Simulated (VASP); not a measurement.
Runs of VASP 6.6.1 on Rh (an interface model). The cell holds a interface, 12 atoms: a = 2.708 Å, b = 2.708 Å, c = 26.549 Å, α = 90.00°, β = 90.00°, γ = 120.00°. The cell was built by a generator and needn't be a form met in nature.

| level | k mesh | smearing | mesh quality | gap on the mesh (eV) | pressure (GPa) | largest force (eV/Å) |
| --- | --- | --- | --- | --- | --- | --- |
| PBE+D3(BJ) | 20 × 20 × 3 | methfessel-paxton 0.1 eV | not flagged | none | (b) | 0.01 |
| PBE | 20 × 20 × 3 | gaussian 0.6 eV | not flagged | none | 2.7 | 0.08 |
| PBE | 6 × 6 × 1 | methfessel-paxton 0.1 eV | coarse | none | (a) | 0.03 |
| PBE | 29 × 29 × 5 | methfessel-paxton 0.1 eV | not flagged | none | 0.1 | - |
| PBE | 20 × 20 × 3 | methfessel-paxton 0.1 eV | not flagged | none | 0.1 | 0.01 |

Alike in all rows: task single point; potentials or basis VASP PAW PBE potentials, release 64 (Rh_pv); no spin polarisation; cell as given; cutoff (eV) 520.

Task: Fill in the values left out.

Result: (a) 0.6; (b) -7.4.

Caveats: some runs use coarse meshes.

A k mesh can miss the band edges, and the runs leave out spin-orbit coupling on Rh.

A gap of «none» marks a metal or a gap under the smearing width.

Not every run made on this cell is shown here.

Wall times with 12 atoms in the input: PBE+D3(BJ) single point, 7.5 min; PBE single point (4 runs), 60 s to 22 min each. They ran on 4 MPI ranks of Intel Xeon Platinum 8375C (Ice Lake). Launch command: `mpirun -np 4 vasp_std > vasp.out`. The times give a sense of scale, and aren't a controlled comparison. The hosts were shared with other jobs, which can slow a run.

Checking the settings:

The output of one of the VASP runs behind these results (Rh, PBE, 20×20×3 mesh) holds a warning:

```
Your highest band is occupied at some k-points! Unless you are
performing a calculation for an insulator or semiconductor, without
unoccupied bands, you have included TOO FEW BANDS!! Please increase
the parameter NBANDS in file INCAR to ensure that the highest band
is unoccupied at all k-points. It is always recommended to include
a few unoccupied bands to accelerate the convergence of
molecular-dynamics runs (even for insulators or semiconductors),
since the presence of unoccupied bands improves wavefunction
prediction and helps to suppress 'band-crossings'.
```

With 108 bands the highest one wasn't always empty. A run without an empty band can't tell whether further states should be occupied, and if they should, its results are off.

The run was repeated with this line in the INCAR, all else as before:

```
NBANDS = 152
```

The warning no longer appears.

|  | first run | second run |
| --- | --- | --- |
| pressure (GPa) | 2.72 | 2.72 |

Here the values hardly move, which could only be known by checking.

Both runs used VASP 6.6.1, the later one in a build with local bug fixes. The second took 30 min on one core of an Intel Xeon 6975P-C, on a shared host.
